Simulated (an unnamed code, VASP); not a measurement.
# Cross-check of CdS (Greenockite) between VASP and the unnamed code, part 2 of 2

One calculation is typed for both programs; each brings its own data sets and cutoff. How far apart do they land?

VASP 6.6.1 and the unnamed code.

So far. Step 3 (unnamed code: single point, PBE): The run ends at a pressure of 2.08 GPa, with forces up to 0.067 eV/Å.

The database entry behind the starting cell differs from later determinations by our own check (about 0.35 % long), so it need not match the best structure at ambient conditions.

## Step 5: VASP: dielectric response, PBE

Level of this step: PBE; plane waves and PAW (Cd, S) (VASP).

The response to a field tests empty states and converges slowly with the mesh.

Contents of INCAR:

```
SYSTEM = CdS
PREC = Accurate
ENCUT = 400
EDIFF = 1E-08
NELM = 100
ISMEAR = 0
SIGMA = 0.01
LREAL = .FALSE.
ALGO = Normal
GGA = PE
NBANDS = 24
LWAVE = .FALSE.
LCHARG = .FALSE.
KPAR = 4
LEPSILON = .TRUE.
```

Contents of POSCAR:

```
CdS
1.0
    4.1500000000      0.0000000000      0.0000000000
   -2.0750000000      3.5940054257      0.0000000000
    0.0000000000      0.0000000000      6.7370000000
Cd S
2 2
Direct
    0.6666666667      0.3333333333      0.5000000000
    0.3333333333      0.6666666667      0.0000000000
    0.6666666667      0.3333333333      0.8750000000
    0.3333333333      0.6666666667      0.3750000000
```

Contents of KPOINTS:

```
Automatic mesh
0
Gamma
9 9 5
0 0 0
```

PAW data sets: Cd and S (PBE family, release 64).

Started as:

```console
$ mpirun -np 4 vasp_std
```

Numbers of over 12 decimals in the logs are rounded to 6 here.

The program printed:

```text
[... set-up lines as in an earlier step ...]
 entering main loop
       N       E                     dE             d eps       ncg     rms          rms(c)
DAV:   1     0.214764064112E+03    0.21476E+03   -0.15519E+04  1736   0.112E+03
DAV:   2    -0.262183040259E+01   -0.21739E+03   -0.21181E+03  1992   0.309E+02
DAV:   3    -0.132563288649E+02   -0.10634E+02   -0.10604E+02  2168   0.704E+01
DAV:   4    -0.133512886198E+02   -0.94960E-01   -0.94937E-01  2008   0.657E+00
[...]
DAV:  17    -0.122614161482E+02   -0.36111E-07   -0.10937E-09  1568   0.215E-04    0.648E-04
DAV:  18    -0.122614161796E+02   -0.31399E-07   -0.11944E-08  1208   0.928E-04    0.452E-05
DAV:  19    -0.122614161772E+02    0.23451E-08   -0.22804E-09  1024   0.370E-04
   1 F= -.12261416E+02 E0= -.12261416E+02  d E =-.196843E-25
 Linear response reoptimize wavefunctions to high precision
DAV:   1    -0.122614161719E+02    0.52723E-08   -0.13775E-10  1040   0.785E-05
DAV:   2    -0.122614161720E+02   -0.23192E-10   -0.15628E-11   976   0.272E-05
 Linear response G [H, r] |phi>, progress :
  Direction:   1
[...]
RMM:  12    -0.152836951782E+01    0.15747E-05    0.96920E-08  7277   0.134E-04    0.291E-05
RMM:  13    -0.152836848134E+01    0.10365E-05   -0.20990E-07  5023   0.547E-05    0.428E-06
 change of polarisation eV/A/(eV/A) component  2 :    -0.464     2.838     0.000
 dielectric tensor                  component  2 :    -0.835     6.111     0.000
 Linear response to external field, progress :
  Direction:   3
       N       E                     dE             d eps       ncg     rms          rms(c)
RMM:   1    -0.146090830043E+01   -0.14609E+01   -0.68248E+00  3094   0.389E+00
RMM:   2    -0.153917874770E+01   -0.78270E-01   -0.37344E-02  2854   0.782E-01    0.226E+00
RMM:   3    -0.147292483109E+01    0.66254E-01   -0.10222E-01  2793   0.123E+00    0.119E+00
RMM:   4    -0.151236108581E+01   -0.39436E-01   -0.72303E-02  2835   0.111E+00    0.318E-01
[...]
RMM:  11    -0.155422616616E+01    0.16187E-05   -0.15084E-06  2908   0.486E-04    0.747E-05
RMM:  12    -0.155422429966E+01    0.18665E-05   -0.82719E-07  2547   0.210E-04    0.361E-05
RMM:  13    -0.155422383726E+01    0.46240E-06   -0.65756E-07  1609   0.607E-05    0.712E-06
 change of polarisation eV/A/(eV/A) component  3 :    -0.267    -0.255     2.891
 dielectric tensor                  component  3 :    -0.482    -0.459     6.206
 Born effective charges drift removed
```

Parts of OUTCAR (step 5):

```text
  Total        1.1219401      1.1219401      1.5414064      0.0000000      0.0000000      0.0000000
  in kB       17.8890338     17.8890338     24.5773114      0.0000000      0.0000000      0.0000000
  external PRESSURE =      20.1184597 kB  Pullay stress =       0.0000000 kB

 POSITION                                       TOTAL-FORCE (eV/Angst)
 -----------------------------------------------------------------------------------
      2.07500      1.19800      3.36850         0.000000      0.000000     -0.069784
     -0.00000      2.39600      0.00000        -0.000000      0.000000     -0.069784
      2.07500      1.19800      5.89487         0.000000     -0.000000      0.069784
     -0.00000      2.39600      2.52637        -0.000000      0.000000      0.069784
 -----------------------------------------------------------------------------------
    total drift:                               -0.000000      0.000000     -0.000841

 MACROSCOPIC STATIC DIELECTRIC TENSOR (including local field effects in DFT)
 ------------------------------------------------------
           6.111113     0.000000     0.000000
           0.000000     6.111113     0.000000
           0.000000     0.000000     6.206373
 ------------------------------------------------------

[... 1 part as in an earlier step ...]

[... 1 further part left out ...]
```

Energies printed during the response cycles are not total energies of the cell. The dielectric response converges more slowly with the mesh than energies do, so tensor and charges may still move on a finer one.

## Step 6: unnamed code: dielectric response, PBE

The same cell, functional and mesh now go to the unnamed code, which takes its cutoff from its data sets.

Contents of input.yaml:

```yaml
crystal:
  lattice:
    - [4.15, 0.0, 0.0]
    - [-2.075, 3.5940054257, 0.0]
    - [0.0, 0.0, 6.737]
  atoms:
    - { symbol: Cd, position: [0.6666666667, 0.3333333333, 0.5] }
    - { symbol: Cd, position: [0.3333333333, 0.6666666667, 0.0] }
    - { symbol: S, position: [0.6666666667, 0.3333333333, 0.875] }
    - { symbol: S, position: [0.3333333333, 0.6666666667, 0.375] }
hamiltonian:
  xc: pbe
  pseudopotentials: { kind: paw }
kpoints:
  mp_grid: { grid: [9, 9, 5] }
scf:
  occupations: { method: fixed }
dielectric:
  method: response
```

Started as:

```console
$ dft run input.yaml --threads 2 --pin off --max-ram 4608MiB --backend cpu --events-out ev --progress --plain --runs-dir out
```

The program printed:

```text
[...]
Crystal: 4 atoms, lattice volume = 100.483 Å³
Basis set: ecut = 420 eV, 1973 PW (Γ), exchange–correlation on 60×60×96 points (8 copies of the dense FFT grid, shifted against one another)
Bands: 32, of which v1, the nominal top of the filled ones, is band 26 counted from 1 (25 counted from 0)
Symmetry: 12 space group operations
k-points: 115 of 405 (irreducible under 2 space group operations, time reversal used)
[...]
0.00000    2.13342   -0.00000
[...]
site 2:
[...]
-0.00000    0.00000   -2.22047
    site 3:
        -2.13342   -0.00000   -0.00000
         0.00000   -2.13342   -0.00000
        -0.00000   -0.00000   -2.22047
  Z* charge neutrality: 3.416e-3 e pre-enforcement
  solved inside a basis spanned on kpoints, on 14×14×8 k-points, which do not settle them: ε∞ is read to err by 4.0e-2, Z* by 2.3e-2 e (field_mesh: kpoints solves on kpoints); Z* is corrected for what the basis lacks
[key lines of the parts left out:]
SCF converged after 8 iterations
Free energy (F): -18315.638583 eV
Fermi energy:    6.731211 eV
```

Elapsed: 3.4 min, on 2 threads of Arm Neoverse V1, shared host; peak memory 1.8 GiB; 6.7 min of CPU time.

## Step 7: Comparison

What differs besides the data sets and the points named for the pairs above, as far as they apply: VASP's response is taken on the typed mesh, the unnamed code refines its own for the field response alone. Total energies have different zeros and are not compared.

Both answers:

```
                                     quantity  unnamed  VASP  difference
                                        ε∞ xx    5.99   6.11     -1.92 %
                                        ε∞ yy    5.99   6.11     -1.92 %
                                        ε∞ zz    6.09   6.21     -1.93 %
Born charge of Cd1 (mean of the diagonal) (e)    2.16   2.18       -0.01
 Born charge of S3 (mean of the diagonal) (e)   -2.16  -2.18       +0.01
```

## Step 8: What came out

```json
{
 "r.m.s. force difference (single point, PBE)": "0.97 meV/Å",
 "difference in ε∞ zz (dielectric response, PBE)": "-1.9 %"
}
```

The difference in ε∞ zz is -1.9 % (dielectric response, PBE), within the 5 % picked in this series as the mark of a large difference. How closely two codes agree says nothing of how well the functional describes the real material.

## Rerun: too coarse a k mesh for the dielectric tensor

The dielectric tensor of VASP's dielectric run in step 5 comes from a 9×9×5 mesh. It converges far more slowly with the k mesh than the energy does, because the transitions with the least energy weigh most and often lie in a small part of the zone. VASP doesn't warn of that, so only denser meshes can show it.

The rerun has a denser mesh. Changes to INCAR:

```diff
-KPAR = 4
+KPAR = 16
```

KPOINTS:

```
Automatic mesh
0
Gamma
18 18 10
0 0 0
```

KPAR shares the k points among the ranks. The runs side by side:

| run | k mesh | ε∞ xx | ε∞ zz |
| --- | --- | --- | --- |
| first run | 9×9×5 | 6.111 | 6.206 |
| the same again | 9×9×5 | 6.111 | 6.206 |
| test | 14×14×8 | 5.981 | 6.074 |
| rerun | 18×18×10 | 5.971 | 6.063 |

The last step of the series changes these results by at most 0.012 in ε∞, which is about how well the rerun is converged in this setting. The first run was on 4 MPI ranks of AMD EPYC 7R43 (Zen 3), shared host. The new runs used another build of VASP 6.6.1, on 16 MPI ranks of AMD EPYC (Zen 3) in a virtual machine, shared host.

ε∞ xx goes from 6.111 to 5.971 (-2.3 %) and ε∞ zz goes from 6.206 to 6.063 (-2.3 %). The new values replace the first ones. The other numbers above are still those of the first settings.

Beside the unnamed code, whose run is unchanged and keeps its own mesh (differences are the unnamed code less VASP):

| quantity | unnamed code | VASP, first | VASP, rerun | difference, first | difference, rerun |
| --- | --- | --- | --- | --- | --- |
| ε∞ xx | 5.994 | 6.111 | 5.971 | -0.117 | +0.023 |
| ε∞ zz | 6.087 | 6.206 | 6.063 | -0.120 | +0.024 |
| mean Born charge of the first Cd (e) | 2.162 | 2.175 | 2.168 | -0.013 | -0.005 |
| mean Born charge of the first S (e) | -2.162 | -2.175 | -2.168 | +0.013 | +0.005 |

The rerun lies closer to the unnamed code in every row, so VASP's set-up was at least part of the first difference there.

[Lines on the potential files, build, host, timing and source positions are cut from VASP's logs without a mark.]

[Logs are printed without paths, hosts, clocks, repeated set-up lines and the standing remarks that a program may print on its own settings, such as how far it seeks lower states.]

[Hosts, paths, dates, database ids (printed as entryN), source tags and the programs' standing remarks are cut or masked in the printed files.]
